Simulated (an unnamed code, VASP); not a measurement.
# GeSe2 in two plane-wave programs, part 2 of 2

Wanted: the spread between two codes on one cell, functional and k mesh. The cell is taken from a series of runs on this material, whose earlier steps may have relaxed, scaled, displaced or heated it; both programs get it as it stands.

VASP 6.6.1 and the unnamed code.

So far: The starting structure; the unnamed code: zone-centre phonons, PBE.

**3. VASP: zone-centre phonons, PBE**

Level of this step: PBE; plane waves and PAW (Ge_d, Se) (VASP).

The same cell, functional, mesh and smearing now go to VASP, with its own data sets.

Lines of VASP's logs that name or quote its potential files are left out.

INCAR

```
SYSTEM = GeSe2
PREC = Accurate
ENCUT = 500
EDIFF = 1E-08
NELM = 120
ISMEAR = 1
SIGMA = 0.2
LREAL = .FALSE.
ALGO = Normal
GGA = PE
NBANDS = 19
LORBIT = 11
LWAVE = .FALSE.
LCHARG = .FALSE.
ISIF = 2
LDIPOL = .TRUE.
IDIPOL = 3
DIPOL = 0.5 0.5 0.328
LVHAR = .TRUE.
IBRION = 8
LASPH = .TRUE.
GGA_COMPAT = .FALSE.
NELMDL = -8
KPAR = 2
```

POSCAR

```
GeSe2
1.0
    3.4281089122      0.0000000000      0.0000000000
   -1.7140544561      3.0606488711      0.0000000000
    0.0000000000      0.0000000000     30.4600000000
Ge Se
1 2
Direct
    0.3343111568      0.6686223135      0.3282994091
    0.6661777549      0.3323555099      0.3840947578
    0.6661777549      0.3323555099      0.2725040604
```

KPOINTS

```
Automatic mesh
0
Gamma
15 15 1
0 0 0
```

PAW data sets: Ge_d and Se (PBE family, release 64).

Command:

```
$ mpirun -np 2 vasp_std
```

Numbers of over 12 decimals in the logs are rounded to 6 here.

Output:

```text
[banner, memory and clock lines left out]
running    2 mpi-ranks, on    1 nodes
 distrk:  each k-point on    1 cores,    2 groups
 distr:  one band on    1 cores,    1 groups

 POSCAR found type information on POSCAR GeSe
 POSCAR found :  2 types and       3 ions
 LDA part: xc-table for (Slater+PW92), standard interpolation
 POSCAR, INCAR and KPOINTS ok, starting setup
 FFT: planning ... GRIDC
 FFT: planning ... GRID_SOFT
 FFT: planning ... GRID
 WAVECAR not read
 entering main loop
       N       E                     dE             d eps       ncg     rms          rms(c)
DAV:   1     0.183832992374E+03    0.18383E+03   -0.10804E+04  2688   0.120E+03
DAV:   2     0.128865300242E+02   -0.17095E+03   -0.16565E+03  3275   0.235E+02
DAV:   3    -0.103585095328E+02   -0.23245E+02   -0.23077E+02  3283   0.105E+02
DAV:   4    -0.111158092088E+02   -0.75730E+00   -0.75509E+00  3334   0.241E+01
DAV:   5    -0.111456805444E+02   -0.29871E-01   -0.29870E-01  3661   0.437E+00
DAV:   6    -0.111459848754E+02   -0.30433E-03   -0.30433E-03  3544   0.399E-01
DAV:   7    -0.111460018653E+02   -0.16990E-04   -0.16990E-04  3749   0.862E-02
DAV:   8    -0.111460021885E+02   -0.32319E-06   -0.32278E-06  3551   0.104E-02    0.441E+00
DAV:   9    -0.110259413623E+02    0.12006E+00   -0.24685E-01  3571   0.534E+00    0.272E+00
DAV:  10    -0.110057312134E+02    0.20210E-01   -0.11916E-01  2737   0.180E+00    0.274E-01
DAV:  11    -0.110054494449E+02    0.28177E-03   -0.10176E-02  2765   0.827E-01    0.183E-01
DAV:  12    -0.110053339704E+02    0.11547E-03   -0.67016E-04  3147   0.171E-01    0.788E-02
DAV:  13    -0.110053286379E+02    0.53325E-05   -0.26571E-04  3132   0.970E-02    0.258E-02
DAV:  14    -0.110053461097E+02   -0.17472E-04   -0.56056E-05  2906   0.465E-02    0.140E-02
[...]
DAV:  20    -0.110055645729E+02   -0.76336E-05   -0.14382E-07  2601   0.113E-03    0.756E-04
DAV:  21    -0.110055669763E+02   -0.24034E-05   -0.30297E-08  2704   0.738E-04    0.188E-04
DAV:  22    -0.110055682749E+02   -0.12986E-05   -0.35185E-08  2534   0.541E-04    0.164E-04
DAV:  23    -0.110055688923E+02   -0.61739E-06   -0.35163E-09  2501   0.329E-04    0.109E-04
DAV:  24    -0.110055695768E+02   -0.68455E-06   -0.92567E-09  2147   0.272E-04    0.605E-05
DAV:  25    -0.110055696432E+02   -0.66354E-07    0.13598E-09  2701   0.109E-04    0.419E-05
DAV:  26    -0.110055697188E+02   -0.75651E-07    0.12845E-09  2371   0.859E-05    0.141E-05
DAV:  27    -0.110055697257E+02   -0.68912E-08    0.16566E-09  2192   0.447E-05
   1 F= -.11005570E+02 E0= -.11006612E+02  d E =0.312744E-02
 Linear response reoptimize wavefunctions to high precision
DAV:   1    -0.110055697335E+02   -0.77807E-08    0.16430E-09  2346   0.339E-05
DAV:   2    -0.110055697335E+02   -0.18190E-10    0.16761E-09  1918   0.194E-05
DAV:   3    -0.110055697334E+02    0.67303E-10    0.16809E-09  1610   0.139E-05
 Linear response DOF=           6
 Linear response progress:
  Degree of freedom:   1/  6
       N       E                     dE             d eps       ncg     rms          rms(c)
RMM:   1    -0.182835985583E+00   -0.18284E+00    0.67858E+00  4865   0.544E+01
RMM:   2    -0.188691272771E+00   -0.58553E-02   -0.97039E-03  7957   0.728E-01    0.511E-02
RMM:   3    -0.188640812449E+00    0.50460E-04   -0.58261E-04  8419   0.212E-01    0.313E-02
[... 3 lines left out ...]
RMM:   7    -0.188406334742E+00   -0.30245E-05   -0.24185E-07  9321   0.486E-03    0.207E-04
RMM:   8    -0.188406376279E+00   -0.41537E-07   -0.43619E-08  9208   0.216E-03    0.291E-05
RMM:   9    -0.188406576784E+00   -0.20051E-06   -0.36142E-08  9498   0.889E-04    0.226E-05
RMM:  10    -0.188406697555E+00   -0.12077E-06    0.15786E-08  9393   0.417E-04    0.398E-06
RMM:  11    -0.188406727567E+00   -0.30011E-07   -0.22159E-08  9689   0.196E-04    0.568E-06
RMM:  12    -0.188406789140E+00   -0.61573E-07   -0.65103E-09  9741   0.989E-05    0.151E-06
RMM:  13    -0.188406759217E+00    0.29923E-07   -0.80866E-09  9181   0.511E-05    0.320E-06
RMM:  14    -0.188406784082E+00   -0.24865E-07   -0.62363E-09  9081   0.280E-05    0.994E-07
RMM:  15    -0.188406788181E+00   -0.40987E-08   -0.36635E-09  7471   0.159E-05    0.764E-07
 first order change of Fermi-energy  -0.14871E-04
 force on displaced ion       1 direction 1 :  -3.602   0.001   0.000
 Linear response progress:
  Degree of freedom:   2/  6
       N       E                     dE             d eps       ncg     rms          rms(c)
RMM:   1    -0.183272988854E+00   -0.18327E+00    0.66878E+00  2755   0.541E+01
RMM:   2    -0.189178088117E+00   -0.59051E-02   -0.98794E-03  4505   0.734E-01    0.514E-02
RMM:   3    -0.189129517439E+00    0.48571E-04   -0.59242E-04  4706   0.214E-01    0.316E-02
RMM:   4    -0.188888509292E+00    0.24101E-03   -0.78434E-05  4906   0.907E-02    0.322E-03
RMM:   5    -0.188890465460E+00   -0.19562E-05   -0.14249E-05  5288   0.346E-02    0.163E-03
RMM:   6    -0.188897946958E+00   -0.74815E-05   -0.28391E-06  5218   0.135E-02    0.527E-04
RMM:   7    -0.188901017033E+00   -0.30701E-05   -0.10090E-06  5263   0.517E-03    0.229E-04
[...]
RMM:  10    -0.207585190813E+00   -0.13186E-04    0.60971E-06  4984   0.923E-03    0.292E-03
RMM:  11    -0.207602875060E+00   -0.17684E-04    0.14389E-06  5268   0.505E-03    0.103E-03
RMM:  12    -0.207620709129E+00   -0.17834E-04   -0.53112E-07  4859   0.457E-03    0.905E-04
RMM:  13    -0.207620484399E+00    0.22473E-06    0.19329E-06  5401   0.237E-03    0.597E-04
RMM:  14    -0.207619915935E+00    0.56846E-06    0.10885E-06  5382   0.117E-03    0.568E-04
[...]
RMM:  19    -0.207613677703E+00    0.83500E-07    0.18575E-07  5224   0.943E-05    0.330E-05
RMM:  20    -0.207613479740E+00    0.19796E-06    0.12470E-07  5397   0.669E-05    0.879E-06
RMM:  21    -0.207613405442E+00    0.74298E-07    0.81509E-08  5397   0.399E-05    0.570E-06
RMM:  22    -0.207613422265E+00   -0.16823E-07    0.50324E-08  5316   0.241E-05    0.252E-06
RMM:  23    -0.207613444837E+00   -0.22572E-07    0.24166E-08  5137   0.147E-05    0.126E-06
RMM:  24    -0.207613481230E+00   -0.36393E-07    0.14863E-08  5038   0.108E-05    0.103E-06
RMM:  25    -0.207613495084E+00   -0.13854E-07    0.89085E-09  4570   0.689E-06    0.544E-07
RMM:  26    -0.207613499391E+00   -0.43071E-08    0.53721E-09  3990   0.508E-06    0.205E-07
 first order change of Fermi-energy   0.46576E+00
 force on displaced ion       1 direction 3 :   0.000   0.005   5.414
 Linear response progress:
  Degree of freedom:   4/  6
       N       E                     dE             d eps       ncg     rms          rms(c)
RMM:   1    -0.730862354817E-01   -0.73086E-01    0.42843E-02  9569   0.127E+00
RMM:   2    -0.728211941369E-01    0.26504E-03   -0.38117E-03  7490   0.327E-01    0.786E-02
RMM:   3    -0.730491946462E-01   -0.22800E-03   -0.14697E-04  7828   0.723E-02    0.425E-02
RMM:   4    -0.733385469659E-01   -0.28935E-03   -0.39471E-05  8526   0.392E-02    0.576E-03
RMM:   5    -0.733453051080E-01   -0.67581E-05   -0.16587E-06  8882   0.851E-03    0.225E-03
RMM:   6    -0.733408953696E-01    0.44097E-05   -0.20625E-07  8708   0.265E-03    0.126E-03
RMM:   7    -0.733409023403E-01   -0.69707E-08   -0.12520E-07  8762   0.105E-03    0.620E-04
RMM:   8    -0.733446390338E-01   -0.37367E-05   -0.96419E-08  8881   0.597E-04    0.128E-04
RMM:   9    -0.733453421941E-01   -0.70316E-06   -0.61315E-08  9172   0.171E-04    0.445E-05
RMM:  10    -0.733452092899E-01    0.13290E-06   -0.44738E-09  8827   0.763E-05    0.747E-06
RMM:  11    -0.733452773303E-01   -0.68040E-07   -0.22710E-08  9397   0.211E-05    0.426E-06
RMM:  12    -0.733453102505E-01   -0.32920E-07    0.87453E-09  8783   0.927E-06    0.990E-07
RMM:  13    -0.733453135270E-01   -0.32765E-08    0.97331E-09  7311   0.225E-06    0.338E-07
 first order change of Fermi-energy  -0.79359E-04
 force on displaced ion       2 direction 1 :  -0.150   0.006   0.001
 Linear response progress:
  Degree of freedom:   5/  6
       N       E                     dE             d eps       ncg     rms          rms(c)
RMM:   1    -0.741821956191E-01   -0.74182E-01    0.43558E-02  5408   0.128E+00
RMM:   2    -0.737924867870E-01    0.38971E-03   -0.39252E-03  4272   0.331E-01    0.806E-02
RMM:   3    -0.740219800397E-01   -0.22949E-03   -0.14560E-04  4454   0.715E-02    0.436E-02
RMM:   4    -0.743152283731E-01   -0.29325E-03   -0.46793E-05  4885   0.399E-02    0.142E-02
RMM:   5    -0.743201384264E-01   -0.49101E-05   -0.59270E-06  4865   0.114E-02    0.482E-03
RMM:   6    -0.743205773343E-01   -0.43891E-06   -0.78578E-07  4937   0.535E-03    0.122E-03
RMM:   7    -0.743205537572E-01    0.23577E-07   -0.91696E-09  5044   0.141E-03    0.456E-04
RMM:   8    -0.743251682980E-01   -0.46145E-05   -0.30358E-08  4900   0.676E-04    0.705E-05
RMM:   9    -0.743253764482E-01   -0.20815E-06   -0.67414E-09  5019   0.191E-04    0.318E-05
RMM:  10    -0.743253112406E-01    0.65208E-07   -0.47385E-09  5015   0.906E-05    0.963E-06
RMM:  11    -0.743253442422E-01   -0.33002E-07   -0.76425E-10  5082   0.310E-05    0.570E-06
RMM:  12    -0.743253938787E-01   -0.49636E-07   -0.28694E-09  5047   0.248E-05    0.281E-06
RMM:  13    -0.743254071593E-01   -0.13281E-07   -0.61573E-09  5095   0.141E-05    0.230E-06
RMM:  14    -0.743253955519E-01    0.11607E-07    0.47229E-10  5144   0.189E-05    0.906E-07
RMM:  15    -0.743253916219E-01    0.39300E-08   -0.68432E-09  4520   0.423E-06    0.535E-07
 first order change of Fermi-energy  -0.47160E-02
 force on displaced ion       2 direction 2 :  -0.000   0.043   0.073
 Linear response progress:
  Degree of freedom:   6/  6
       N       E                     dE             d eps       ncg     rms          rms(c)
RMM:   1    -0.147918134841E+00   -0.14792E+00   -0.29190E-02  5556   0.180E+00
RMM:   2    -0.122667060063E+00    0.25251E-01   -0.15483E-02  4891   0.605E-01    0.331E-01
RMM:   3    -0.131024861222E+00   -0.83578E-02   -0.20065E-02  4928   0.444E-01    0.502E-01
[... 13 lines left out ...]
RMM:  17    -0.114644790959E+00    0.50057E-06   -0.77545E-08  5207   0.481E-05    0.513E-06
RMM:  18    -0.114644535458E+00    0.25550E-06   -0.30345E-08  5133   0.309E-05    0.224E-06
RMM:  19    -0.114644526727E+00    0.87304E-08   -0.18952E-08  5093   0.144E-05    0.127E-06
 first order change of Fermi-energy  -0.37627E+00
 force on displaced ion       2 direction 3 :   0.000   0.058  -7.785
 Linear response finished
```

From OUTCAR (step 3):

```text
ion  position               nearest neighbor table
   1  0.334  0.669  0.328-   3 2.62   2 2.62   3 2.62   2 2.62   3 2.65   2 2.65
   2  0.666  0.332  0.384-   1 2.62   1 2.62   1 2.65
   3  0.666  0.332  0.273-   1 2.62   1 2.62   1 2.65

  LATTYP: Found a base centered orthorhombic cell.
 ALAT       =     3.4281089122
 B/A-ratio  =     1.7856193893
 C/A-ratio  =     8.8853653079

 Subroutine GETGRP returns: Found  4 space group operations
 (whereof  2 operations were pure point group operations)

The static configuration has the point symmetry C_1h.
 The point group associated with its full space group is C_2v.

 Found     64 irreducible k-points:

   k-points           NKPTS =     64   k-points in BZ     NKDIM =     64   number of bands    NBANDS=     19

   dimension x,y,z NGX =    28 NGY =   28 NGZ =  224
   dimension x,y,z NGXF=    56 NGYF=   56 NGZF=  448

   ENCUT  =  500.0 eV  36.75 Ry    6.06 a.u.   6.25  6.40 55.54*2*pi/ulx,y,z

   NELECT =      26.0000    total number of electrons

 k-points in reciprocal lattice and weights: Automatic mesh
   0.00000000  0.00000000  0.00000000       0.004
   0.06666667  0.00000000  0.00000000       0.018
   0.13333333  0.00000000  0.00000000       0.018
   0.20000000  0.00000000  0.00000000       0.018
   0.26666667  0.00000000  0.00000000       0.018
   0.33333333  0.00000000  0.00000000       0.018
   0.40000000  0.00000000  0.00000000       0.018
   0.46666667  0.00000000  0.00000000       0.018
   0.00000000  0.06666667  0.00000000       0.009
[...]
0.00000000  0.46666667  0.00000000       0.009
   0.06666667  0.46666667  0.00000000       0.009

 dipolmoment           0.000000      0.000000     -0.000000 electrons x Angstroem

 average (electrostatic) potential at core
       1 -83.0151       2 -61.6466       3 -61.6466

  Total        1.3408758      0.4161081      0.0388174      0.0000000      0.0000000      0.0000000
  in kB        6.7220401      2.0860213      0.1945984      0.0000000      0.0000000      0.0000000
  external PRESSURE =       3.0008866 kB  Pullay stress =       0.0000000 kB

  energy-cutoff  :      500.00
  volume of cell :      319.59
      direct lattice vectors                 reciprocal lattice vectors
     3.428108912  0.000000000  0.000000000     0.291706018  0.163364052  0.000000000
    -1.714054456  3.060648871  0.000000000     0.000000000  0.326728103  0.000000000
     0.000000000  0.000000000 30.460000000     0.000000000  0.000000000  0.032829941

 POSITION                                       TOTAL-FORCE (eV/Angst)
 -----------------------------------------------------------------------------------
      0.00000      2.04642     10.00000         0.000000      0.000246      0.000000
      1.71405      1.01722     11.69953        -0.000000     -0.000123      0.016284
      1.71405      1.01722      8.30047        -0.000000     -0.000123     -0.016284
 -----------------------------------------------------------------------------------
    total drift:                                0.000002     -0.000469     -0.000161

 Eigenvectors and eigenvalues of the dynamical matrix
 ----------------------------------------------------

   1 f  =    5.171781 THz    32.495261 2PiTHz  172.512056 cm-1    21.388759 meV
             X         Y         Z           dx          dy          dz
      0.000000  2.046418 10.000000     0.000000    0.031480    0.000000
      1.714054  1.017224 11.699526    -0.000000   -0.015659    0.706583
      1.714054  1.017224  8.300474    -0.000000   -0.015659   -0.706583

   2 f  =    4.866636 THz    30.577976 2PiTHz  162.333503 cm-1    20.126780 meV
             X         Y         Z           dx          dy          dz
      0.000000  2.046418 10.000000     0.000000    0.000000   -0.224382
      1.714054  1.017224 11.699526    -0.000000   -0.005302    0.689056
      1.714054  1.017224  8.300474    -0.000000    0.005302    0.689056

   3 f  =    4.207664 THz    26.437531 2PiTHz  140.352556 cm-1    17.401491 meV
             X         Y         Z           dx          dy          dz
      0.000000  2.046418 10.000000     0.827495    0.000000    0.000000
      1.714054  1.017224 11.699526    -0.397021   -0.000000   -0.000000
      1.714054  1.017224  8.300474    -0.397021   -0.000000   -0.000000

   4 f  =    3.936949 THz    24.736581 2PiTHz  131.322487 cm-1    16.281906 meV
             X         Y         Z           dx          dy          dz
      0.000000  2.046418 10.000000    -0.000000    0.822658    0.000000
      1.714054  1.017224 11.699526     0.000000   -0.401094   -0.027215
      1.714054  1.017224  8.300474     0.000000   -0.401094    0.027215

   5 f/i=    0.001276 THz     0.008014 2PiTHz    0.042547 cm-1     0.005275 meV
             X         Y         Z           dx          dy          dz
      0.000000  2.046418 10.000000     0.561473    0.000000    0.000000
      1.714054  1.017224 11.699526     0.585128    0.000000    0.000000
      1.714054  1.017224  8.300474     0.585128    0.000000   -0.000000

   6 f/i=    0.030839 THz     0.193769 2PiTHz    1.028690 cm-1     0.127541 meV
             X         Y         Z           dx          dy          dz
      0.000000  2.046418 10.000000    -0.000000    0.567664   -0.000000
      1.714054  1.017224 11.699526    -0.000000    0.582133    0.000256
      1.714054  1.017224  8.300474    -0.000000    0.582133   -0.000256

   7 f/i=    2.156994 THz    13.552790 2PiTHz   71.949561 cm-1     8.920605 meV
             X         Y         Z           dx          dy          dz
      0.000000  2.046418 10.000000    -0.000000   -0.000000    0.000000
      1.714054  1.017224 11.699526    -0.707107   -0.000000   -0.000000
      1.714054  1.017224  8.300474     0.707107   -0.000000    0.000000

   8 f/i=    2.294097 THz    14.414236 2PiTHz   76.522835 cm-1     9.487618 meV
             X         Y         Z           dx          dy          dz
      0.000000  2.046418 10.000000    -0.000000    0.000000   -0.015454
      1.714054  1.017224 11.699526     0.000000   -0.706978   -0.007956
      1.714054  1.017224  8.300474    -0.000000    0.706978   -0.007956

   9 f/i=    4.521986 THz    28.412476 2PiTHz  150.837215 cm-1    18.701423 meV
             X         Y         Z           dx          dy          dz
      0.000000  2.046418 10.000000    -0.000000   -0.000000    0.974379
      1.714054  1.017224 11.699526     0.000000   -0.012434    0.158551
      1.714054  1.017224  8.300474    -0.000000    0.012434    0.158551

 ELASTIC MODULI CONTR FROM IONIC RELAXATION (kBar)
 Direction    XX          YY          ZZ          XY          YZ          ZX
 --------------------------------------------------------------------------------
 XX        -138.3281   -107.1958   -250.1921     -0.0000      0.0000     -0.0000
 YY        -107.1958    -88.6536   -202.0556     -0.0000     -0.0000     -0.0000
 ZZ        -250.1921   -202.0556   -464.4796     -0.0000     -0.0000     -0.0000
 XY          -0.0000     -0.0000     -0.0000     -0.3952     -0.0000      0.0000
 YZ           0.0000     -0.0000     -0.0000     -0.0000     -0.0099      0.0000
 ZX          -0.0000     -0.0000     -0.0000      0.0000      0.0000      0.0000
 --------------------------------------------------------------------------------

 vacuum level on the upper side and lower side of the slab         2.044         2.044
```

Energies printed during the response cycles are not total energies of the cell.

**4. Differences**

Known differences besides the potentials themselves: the unnamed code cuts the interaction across the vacuum, VASP repeats the sheet with a dipole correction (LDIPOL); the data sets hold 46 valence electrons in the unnamed code (on its PAW soft_1 files) and 26 in VASP; the cutoff is 420 eV in the unnamed code and 500 eV in VASP. Total energies have different zeros and are not compared.

The two programs side by side:

| quantity | unnamed code | VASP | difference |
| --- | --- | --- | --- |
| frequency 1 of the sorted lists (cm⁻¹) | -76.4 | -150.8 | +74.4 |

That frequency is where the two lists differ most. Here are all the zone-centre modes by rising frequency (cm⁻¹; imaginary ones negative). Three are rigid translations and should lie at zero:

| program | modes |
| --- | --- |
| unnamed code | -76.4, -72.0, 0.0, 0.0, 0.0, 132.4, 140.0, 164.3, 171.6 |
| VASP | -150.8, -76.5, -71.9, -1.0, 0.0, 131.3, 140.4, 162.3, 172.5 |

Not compared: the zone-centre modes one by one (VASP has an acoustic mode far from zero). Where the cell holds vacuum, a pressure given here is an average over it and none of the material.

**5. Outcome**

```
difference in frequency 1 of the sorted lists (zone-centre phonons, PBE) : 74 cm⁻¹
```

**Reading.** The difference in frequency 1 of the sorted lists is 74 cm⁻¹ (zone-centre phonons, PBE). The data sets hold unlike numbers of valence electrons (46 in the unnamed code and 26 in VASP), so part of the differences may come from the potentials. What causes the difference of the zone-centre phonons, PBE pair stays open here. Such differences can come from data sets, numerical settings and the points named under the comparisons, not from the functional's error against experiment.

**Rerun: the dipole correction in a response run**

The input of VASP's phonon run in step 3 combines linear response (IBRION = 8) with the dipole correction (LDIPOL). VASP doesn't warn of that, but in this version the combination can spoil the modes that move atoms along the normal. The modes show it: a free slab can be moved in any direction at no cost, so three of them must be zero, yet only two lie within 10 cm⁻¹ of zero.

The rerun leaves the dipole correction out. Changes to INCAR:

```diff
-LDIPOL = .TRUE.
-IDIPOL = 3
-DIPOL = 0.5 0.5 0.328
-LVHAR = .TRUE.
-KPAR = 2
+KPAR = 8
```

KPAR shares the k points among the ranks. The runs of the test:

| run | LDIPOL |
| --- | --- |
| first run | on |
| rerun | off |
| finite displacements | on |

The modes in cm⁻¹, with imaginary ones negative and each column sorted, so that a row need not be the same vibration throughout:

| no. | first run | rerun | finite displacements | unnamed code, unchanged |
| --- | --- | --- | --- | --- |
| 1 | -150.8 | -76.6 | -76.7 | -76.4 |
| 2 | -76.5 | -71.9 | -72.3 | -72.0 |
| 3 | -71.9 | -1.0 | -0.4 | 0.0 |
| 4 | -1.0 | -0.5 | -0.3 | 0.0 |
| 5 | 0.0 | 0.0 | -0.1 | 0.0 |
| 6 | 131.3 | 131.3 | 132.3 | 132.4 |
| 7 | 140.4 | 140.4 | 140.5 | 140.0 |
| 8 | 162.3 | 164.3 | 164.9 | 164.3 |
| 9 | 172.5 | 172.3 | 172.2 | 171.6 |

Finite displacements (IBRION = 6) are an independent check, and do work with the dipole correction. Row by row, the rerun and that check differ by at most 1.0 cm⁻¹. The first run was on 2 MPI ranks of Intel Xeon Platinum 8375C at 2.90GHz (Ice Lake), shared host. The new runs used another build of VASP 6.6.1, on 8 MPI ranks of AMD EPYC (Zen 3) in a virtual machine, shared host.

Row by row, the first run and the rerun differ most at no. 1 (-150.8 against -76.6 cm⁻¹) and no. 3 (-71.9 against -1.0 cm⁻¹). Row by row, the rerun and the unnamed code differ by at most 1.2 cm⁻¹. The new values replace the first ones. The other numbers above are still those of the first settings.

[Lines on the potential files, build, host, timing and source positions are cut from VASP's logs without a mark.]

[Logs are printed without paths, hosts, clocks, repeated set-up lines and the standing remarks that a program may print on its own settings, such as how far it seeks lower states.]

[Hosts, paths, dates, database ids (printed as entryN), source tags and the programs' standing remarks are cut or masked in the printed files.]

[VASP runs that did not converge can be left out without a line of their own.]
